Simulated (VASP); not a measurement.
# RbCrS3 (Pm-3m) in VASP: notebook

Runs on RbCrS3. Level: PBEsol. Tasks: single point, relaxation of cell and atoms.

All numbers are computed with VASP 6.6.1; they aren't measurements. Logs are shortened: lines on timing, memory, paths and dates and some standing lists are left out, and cuts for length are marked.

**1. The cell of the first run**

The structure is cubic, space group Pm-3m (No. 221). Conventional cell: a = 4.590 Å, b = 4.590 Å, c = 4.590 Å, α = 90.00°, β = 90.00°, γ = 90.00°. Rb (site symmetry m-3m) has 12 S at 3.25 Å and 8 Cr at 3.97 Å within 4.3 Å. Cr (site symmetry m-3m) has 6 S at 2.29 Å within 3.0 Å. S (site symmetry 4/mmm) has 2 Cr at 2.29 Å within 3.0 Å.

**2. Single point, PBEsol**

File INCAR:

```
SYSTEM = RbCrS3
  ALGO = Normal
  EDIFF = 1E-7
  ENCUT = 520
  GGA = PS
  ISIF = 2
  ISMEAR = -1
  LASPH = .True.
  LCHARG = .False.
  LREAL = .False.
  LWAVE = .False.
  NBANDS = 28
  NELM = 60
  PREC = Accurate
  SIGMA = 0.02
```

File KPOINTS:

```
k-points
0
Gamma
  4 4 4
  0 0 0
```

File POSCAR:

```
RbCrS3
1.0
    4.5897161281      0.0000000000      0.0000000000
    0.0000000000      4.5897161281      0.0000000000
    0.0000000000      0.0000000000      4.5897161281
Rb Cr S
1 1 3
Direct
    0.0000000000      0.0000000000      0.0000000000
    0.5000000000      0.5000000000      0.5000000000
    0.5000000000      0.5000000000      0.0000000000
    0.5000000000      0.0000000000      0.5000000000
    0.0000000000      0.5000000000      0.5000000000
```

Potentials or basis: VASP PAW PBE potentials, release 64 (Rb_sv, Cr_pv, S).

Started as:

```
cat potpaw_PBE.64/Rb_sv/POTCAR potpaw_PBE.64/Cr_pv/POTCAR potpaw_PBE.64/S/POTCAR > POTCAR
mpirun -np 1 vasp_std > vasp.out
```

OUTCAR:

```text
SYSTEM = RbCrS3
   EDIFF = 1E-7
   ENCUT = 520
   GGA = PS
   ISIF = 2
   ISMEAR = -1
   LASPH = .True.
   LREAL = .False.
   NELM = 60
   PREC = Accurate

 ion  position               nearest neighbor table
   1  0.000  0.000  0.000-   3 3.25   4 3.25   5 3.25   4 3.25   5 3.25   3 3.25   5 3.25   5 3.25
                             3 3.25   4 3.25   4 3.25   3 3.25   2 3.97   2 3.97   2 3.97   2 3.97
   2  0.500  0.500  0.500-   3 2.29   4 2.29   5 2.29   3 2.29   4 2.29   5 2.29   1 3.97   1 3.97
                             1 3.97   1 3.97   1 3.97   1 3.97   1 3.97   1 3.97
   3  0.500  0.500  0.000-   2 2.29   2 2.29   1 3.25   1 3.25   1 3.25   1 3.25
   4  0.500  0.000  0.500-   2 2.29   2 2.29   1 3.25   1 3.25   1 3.25   1 3.25
   5  0.000  0.500  0.500-   2 2.29   2 2.29   1 3.25   1 3.25   1 3.25   1 3.25

  LATTYP: Found a simple cubic cell.
 ALAT       =     4.5897161281

  Lattice vectors:

 A1 = (   4.5897161281,   0.0000000000,   0.0000000000)
 A2 = (   0.0000000000,   4.5897161281,   0.0000000000)
 A3 = (   0.0000000000,   0.0000000000,   4.5897161281)

Analysis of symmetry for initial positions (statically):
=====================================================================
 Subroutine PRICEL returns:
 Original cell was already a primitive cell.

 Routine SETGRP: Setting up the symmetry group for a
 simple cubic supercell.

 Subroutine GETGRP returns: Found 48 space group operations
 (whereof 48 operations were pure point group operations)
 out of a pool of 48 trial point group operations.

The static configuration has the point symmetry O_h .

Analysis of symmetry for dynamics (positions and initial velocities):
=====================================================================
 Subroutine PRICEL returns:
 Original cell was already a primitive cell.

 Routine SETGRP: Setting up the symmetry group for a
 simple cubic supercell.

 Subroutine GETGRP returns: Found 48 space group operations
 (whereof 48 operations were pure point group operations)
 out of a pool of 48 trial point group operations.

The dynamic configuration has the point symmetry O_h .

 Subroutine INISYM returns: Found 48 space group operations
 (whereof 48 operations are pure point group operations),
 and found     1 'primitive' translations

----------------------------------------------------------------------------------------

                                     Primitive cell

  volume of cell :      96.6846

  direct lattice vectors                    reciprocal lattice vectors
     4.589716128  0.000000000  0.000000000     0.217878399  0.000000000  0.000000000
     0.000000000  4.589716128  0.000000000     0.000000000  0.217878399  0.000000000
     0.000000000  0.000000000  4.589716128     0.000000000  0.000000000  0.217878399

  length of vectors
     4.589716128  4.589716128  4.589716128     0.217878399  0.217878399  0.217878399

  position of ions in fractional coordinates (direct lattice)
     0.000000000  0.000000000  0.000000000
     0.500000000  0.500000000  0.500000000
     0.500000000  0.500000000  0.000000000
     0.500000000  0.000000000  0.500000000
     0.000000000  0.500000000  0.500000000

  ion indices of the primitive-cell ions
   primitive index   ion index
                 1           1
                 2           2
                 3           3
                 4           4
                 5           5

----------------------------------------------------------------------------------------

 KPOINTS: k-points

Automatic generation of k-mesh.
 Grid dimensions read from file:
 generate k-points for:    4    4    4

 Generating k-lattice:

  Cartesian coordinates                     Fractional coordinates (reciprocal lattice)
     0.054469600  0.000000000  0.000000000     0.250000000  0.000000000  0.000000000
     0.000000000  0.054469600  0.000000000     0.000000000  0.250000000  0.000000000
     0.000000000  0.000000000  0.054469600     0.000000000  0.000000000  0.250000000

  Length of vectors
     0.054469600  0.054469600  0.054469600

  Shift w.r.t. Gamma in fractional coordinates (k-lattice)
     0.000000000  0.000000000  0.000000000

 Subroutine IBZKPT returns following result:
 ===========================================

 Found     10 irreducible k-points:

 Following reciprocal coordinates:
            Coordinates               Weight
  0.000000  0.000000  0.000000      1.000000
  0.250000  0.000000  0.000000      6.000000
  0.500000  0.000000  0.000000      3.000000
  0.250000  0.250000  0.000000     12.000000
  0.500000  0.250000  0.000000     12.000000
  0.500000  0.500000  0.000000      3.000000
  0.250000  0.250000  0.250000      8.000000
  0.500000  0.250000  0.250000     12.000000
  0.500000  0.500000  0.250000      6.000000
  0.500000  0.500000  0.500000      1.000000
   k-points           NKPTS =     10   k-points in BZ     NKDIM =     10   number of bands    NBANDS=     28
   number of dos      NEDOS =    301   number of ions     NIONS =      5
   total plane-waves  NPLWV =  46656
   dimension x,y,z NGX =    36 NGY =   36 NGZ =   36
   dimension x,y,z NGXF=    72 NGYF=   72 NGZF=   72
   ions per type =               1   1   3
   NGX,Y,Z   is equivalent  to a cutoff of  13.04, 13.04, 13.04 a.u.
   NGXF,Y,Z  is equivalent  to a cutoff of  26.08, 26.08, 26.08 a.u.
 SYSTEM =  RbCrS3
   PREC   = accura    normal or accurate (medium, high low for compatibility)
   ISTART =      0    job   : 0-new  1-cont  2-samecut
   ICHARG =      2    charge: 1-file 2-atom 10-const
   ISPIN  =      1    spin polarized calculation?
   LNONCOLLINEAR =      F non collinear calculations
   LSORBIT =      F    spin-orbit coupling
   LASPH  =      T    aspherical Exc in radial PAW
   ENCUT  =  520.0 eV  38.22 Ry    6.18 a.u.   8.53  8.53  8.53*2*pi/ulx,y,z
   NELM   =     60;   NELMIN=  2; NELMDL= -5     # of ELM steps
   EDIFF  = 0.1E-06   stopping-criterion for ELM
   LREAL  =      F    real-space projection
   EDIFFG = 0.1E-05   stopping-criterion for IOM
   NSW    =      0    number of steps for IOM
   IBRION =     -1    ionic relax: 0-MD 1-quasi-New 2-CG
   NFREE  =      0    steps in history (QN), initial steepest desc. (CG)
   ISIF   =      2    stress and relaxation
   ISYM   =      2    0-nonsym 1-usesym 2-fastsym
   POTIM  = 0.5000    time-step for ionic-motion
   TEBEG  =    0.0;   TEEND  =   0.0 temperature during run
   PSTRESS=    0.0 pullay stress
   NELECT =      39.0000    total number of electrons
   NUPDOWN=      -1.0000    fix difference up-down
   EMIN   =  10.00;   EMAX   =-10.00  energy-range for DOS
   EFERMI =   0.00;   METHOD = LEGACY
   ISMEAR =    -1;   SIGMA  =   0.02  broadening in eV -4-tet -1-fermi 0-gaus
   EFERMI_NEDOS =   21; number of points for ismear=-14 and -15
   IALGO  =     38    algorithm
   IMIX   =      4    mixing-type and parameters
     AMIX     =   0.40;   BMIX     =  1.00
     AMIX_MAG =   1.60;   BMIX_MAG =  1.00
  volume/ion in A,a.u.               =      19.34       130.49
  Fermi-wavevector in a.u.,A,eV,Ry     =   1.209606  2.285824 19.907314  1.463146
  Thomas-Fermi vector in A             =   2.345178
   LORBIT       =      0    0 simple, 1 ext, 2 COOP (PROOUT), +10 PAW based schemes
   GGA     = PS    functional components
   LHFCALC =     F    Hartree Fock is set to
   AEXX    =    0.0000 exact exchange contribution
   IVDW    =     0    specifies the selected vdW correction
   LEPSILON=     F    determine dielectric tensor
   LRPA    =     F    only Hartree local field effects (RPA)
 non-spin polarized calculation
  energy-cutoff  :      520.00
  volume of cell :       96.68
 maximum number of plane-waves:      2624
 NGX is ok and might be reduce to    36
   NGX = 17   NGY = 17   NGZ = 17

 number of electron      38.9999985 magnetization

 Free energy of the ion-electron system (eV)
  ---------------------------------------------------
  ext. energy  EPLUGINS =         0.00000000
  ---------------------------------------------------
  free energy    TOTEN  =       -26.42236517 eV

  energy without entropy =      -26.41418472  energy(sigma->0) =      -26.41827494

 E-fermi :   4.6053     XC(G=0): -10.3785

 val. band max:        4.5556308118   @ k =   0.2500   0.2500   0.0000
 cond. band min:       4.6407498704   @ k =   0.2500   0.2500   0.0000
 fundamental gap:      0.0851190586
 Fermi energy:         4.6053031844

 k-point     1 :       0.0000    0.0000    0.0000
  band No.  band energies     occupation
      1     -39.1270      2.00000
      2     -39.1270      2.00000
      3     -39.1270      2.00000
      4     -20.9160      2.00000
      5      -9.2818      2.00000
      6      -7.2512      2.00000
[... 20 lines left out ...]
     27       9.1692      0.00000
     28      10.7780      0.00000

 k-point     2 :       0.2500    0.0000    0.0000
  band No.  band energies     occupation
      1     -39.1279      2.00000
      2     -39.1270      2.00000
      3     -39.1270      2.00000
      4     -20.9104      2.00000
      5      -9.1415      2.00000
      6      -7.5157      2.00000
[... 20 lines left out ...]
     27      10.3889      0.00000
     28      10.9418      0.00000

 k-point     3 :       0.5000    0.0000    0.0000
  band No.  band energies     occupation
      1     -39.1288      2.00000
      2     -39.1270      2.00000
      3     -39.1270      2.00000
      4     -20.9049      2.00000
      5      -8.9845      2.00000
      6      -7.7378      2.00000
[... 20 lines left out ...]
     27      11.2937      0.00000
     28      11.5110      0.00000

 k-point     4 :       0.2500    0.2500    0.0000
  band No.  band energies     occupation
      1     -39.1279      2.00000
      2     -39.1279      2.00000
      3     -39.1270      2.00000
      4     -20.9054      2.00000
      5      -8.9476      2.00000
      6      -7.6234      2.00000
[... 144 lines left out ...]
     27      11.8884      0.00000
     28      12.3411      0.00000

 k-point     9 :       0.5000    0.5000    0.2500
  band No.  band energies     occupation
      1     -39.1288      2.00000
      2     -39.1288      2.00000
      3     -39.1279      2.00000
      4     -20.8917      2.00000
      5      -7.8593      2.00000
      6      -7.7801      2.00000
[... 20 lines left out ...]
     27      11.6856      0.00000
     28      11.7817      0.00000

 k-point    10 :       0.5000    0.5000    0.5000
  band No.  band energies     occupation
      1     -39.1288      2.00000
      2     -39.1288      2.00000
      3     -39.1288      2.00000
      4     -20.8877      2.00000
      5      -7.6177      2.00000
      6      -7.6177      2.00000
[... 20 lines left out ...]
     27      10.7205      0.00000
     28      10.7205      0.00000

------------------------ aborting loop because EDIFF is reached ----------------------------------------

  FORCE on cell =-STRESS in cart. coord.  units (eV):
  Direction    XX          YY          ZZ          XY          YZ          ZX
  --------------------------------------------------------------------------------------
  -------------------------------------------------------------------------------------
  Total        0.0380265      0.0380265      0.0380265      0.0000000      0.0000000     -0.0000000
  in kB        0.6301438      0.6301438      0.6301438      0.0000000      0.0000000     -0.0000000
  external PRESSURE =       0.6301438 kB  Pullay stress =       0.0000000 kB

 VOLUME and BASIS-vectors are now :
 -----------------------------------------------------------------------------
  energy-cutoff  :      520.00
  volume of cell :       96.68
      direct lattice vectors                 reciprocal lattice vectors
     4.589716128  0.000000000  0.000000000     0.217878399  0.000000000  0.000000000
     0.000000000  4.589716128  0.000000000     0.000000000  0.217878399  0.000000000
     0.000000000  0.000000000  4.589716128     0.000000000  0.000000000  0.217878399

 POSITION                                       TOTAL-FORCE (eV/Angst)
 -----------------------------------------------------------------------------------
      0.00000      0.00000      0.00000         0.000000      0.000000      0.000000
      2.29486      2.29486      2.29486         0.000000      0.000000      0.000000
      2.29486      2.29486      0.00000         0.000000      0.000000      0.000000
      2.29486      0.00000      2.29486         0.000000      0.000000      0.000000
      0.00000      2.29486      2.29486         0.000000      0.000000      0.000000
 -----------------------------------------------------------------------------------
    total drift:                                0.000000      0.000000      0.000000

  FREE ENERGIE OF THE ION-ELECTRON SYSTEM (eV)
  ---------------------------------------------------
  free  energy   TOTEN  =       -26.4223651681 eV

  energy  without entropy=      -26.4141847175  energy(sigma->0) =      -26.41827494
```

Run time: 38 s. Hardware: 1 thread of AMD EPYC 7R43 (Zen 3), shared host; peak memory 0.17 GiB.

Results:

| Item | Value |
| --- | --- |
| Free energy | -26.4224 eV |
| Pressure | 0.1 GPa |

Caveat: the PAW data sets were made with another functional, which shifts forces and pressure a little; the run has no spin polarisation. Spin polarisation is off, so any magnetic state and its effect on volume and gap are missing.

[end of part 1 of 3]

A closer look at the VASP input:

The output of one of the VASP runs behind these results (RbCrS3, PBEsol, 4×4×4 mesh; its input isn't in this part, but step 2 starts from its relaxed cell) holds a warning:

```
Your highest band is occupied at some k-points! Unless you are
performing a calculation for an insulator or semiconductor, without
unoccupied bands, you have included TOO FEW BANDS!! Please increase
the parameter NBANDS in file INCAR to ensure that the highest band
is unoccupied at all k-points. It is always recommended to include
a few unoccupied bands to accelerate the convergence of
molecular-dynamics runs (even for insulators or semiconductors),
since the presence of unoccupied bands improves wavefunction
prediction and helps to suppress 'band-crossings'.
```

With 23 bands the highest one wasn't always empty. A run without an empty band can't tell whether further states should be occupied, and if they should, its results are off.

So the calculation was run again with this line in the INCAR, and nothing else changed:

```
NBANDS = 33
```

The warning no longer appears.

|  | first run | second run |
| --- | --- | --- |
| relaxed volume per atom (Å³) | 19.34 | 19.35 |
| relaxed length of the first cell vector (Å) | 4.590 | 4.591 |

Here the values hardly move, which could only be known by checking.

Both runs used VASP 6.6.1, the later one in a build with local bug fixes. The second took 133 s on one core of an Intel Xeon Platinum 8375C, on a shared host.
